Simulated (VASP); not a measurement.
Wanted: the native input for a VASP 6.6.1 run.

| Item | Value |
| --- | --- |
| Task | relaxation of cell and atoms |
| Functional | PBE |
| Potentials or basis | VASP PAW PBE potentials, release 64 (Si, O) |
| Cutoff | 600 eV |
| k mesh | 18 × 18 × 4 |
| Occupations | gaussian, width 0.1 eV |
| Spin | no spin polarisation |
| Dipole correction | no |
| Further INCAR settings | ALGO = Normal; EDIFF = 1e-06; IBRION = 2; EDIFFG = -0.01; NSW = 100; ISIF = 3 |

The structure of Si5O lies in POSCAR:

```
Si5O
1.0
    2.7810434760      0.0000000000      0.0000000000
   -1.3905217380      2.4084542992      0.0000000000
    0.0000000000      0.0000000000     11.6973227669
Si O
5 1
Direct
    0.6666666667      0.3333333333      0.8673575129
    0.0000000000      0.0000000000      0.6767303185
    0.6666666667      0.3333333333      0.5000000000
    0.0000000000      0.0000000000      0.3232696815
    0.6666666667      0.3333333333      0.1326424871
    0.0000000000      0.0000000000      0.0000000000
```

The cell was built from a structure type or drawn by symmetry, and may not be a known phase.

The input as run:

INCAR

```
PREC = Accurate
ENCUT = 600
EDIFF = 1E-6
ISMEAR = 0
SIGMA = 0.1
LREAL = False
LASPH = True
NELM = 60
ALGO = Normal
ISIF = 3
LWAVE = False
LCHARG = False
GGA = PE
IBRION = 2
NSW = 100
EDIFFG = -0.01
```

KPOINTS

```
regular mesh
0
Gamma
  18 18 4
```

Potentials or basis: VASP PAW PBE potentials, release 64 (Si, O).

Command:

```bash
$ cat potpaw_PBE.64/Si/POTCAR potpaw_PBE.64/O/POTCAR > POTCAR
$ mpirun -np 1 vasp_std > vasp.out
```

It gave:

* Relaxed volume: 12.88 Å³/atom
* Relaxed cell: a = 2.730 Å, b = 2.730 Å, c = 11.974 Å, α = 90.00°, β = 90.00°, γ = 120.00°
* Space group after relaxing (to 0.1 Å): P-6m2 (No. 187)
* Energy gained by relaxing: 12.6 meV/atom
* Ionic steps: 11
* Pressure after relaxing: 0.0 GPa
* Largest force after relaxing: 0.006 eV/Å

Caveat: the highest band isn't always empty, so the run may have too few bands.

It took 6.4 min on 1 thread of Intel(R) Xeon(R) 6975P-C (Granite Rapids), with other jobs on the host, peak memory 0.32 GiB.

Checking the settings:

There is a warning in the output of the VASP run above:

```
Your highest band is occupied at some k-points! Unless you are
performing a calculation for an insulator or semiconductor, without
unoccupied bands, you have included TOO FEW BANDS!! Please increase
the parameter NBANDS in file INCAR to ensure that the highest band
is unoccupied at all k-points. It is always recommended to include
a few unoccupied bands to accelerate the convergence of
molecular-dynamics runs (even for insulators or semiconductors),
since the presence of unoccupied bands improves wavefunction
prediction and helps to suppress 'band-crossings'.
```

With 17 bands the highest one wasn't always empty. A run without an empty band can't tell whether further states should be occupied, and if they should, its results are off.

The run was repeated with this line in the INCAR, and nothing else changed:

```
NBANDS = 24
```

The warning no longer appears.

|  | first run | second run |
| --- | --- | --- |
| relaxed volume per atom (Å³) | 12.88 | 12.88 |
| relaxed length of the first cell vector (Å) | 2.730 | 2.729 |
| relaxed length of the third cell vector (Å) | 11.974 | 11.979 |

Here the values hardly move, which could only be known by checking.

Both runs used VASP 6.6.1, the later one in a build with local bug fixes. The second took 14 min on one core of an Intel Xeon 6975P-C, on a shared host.
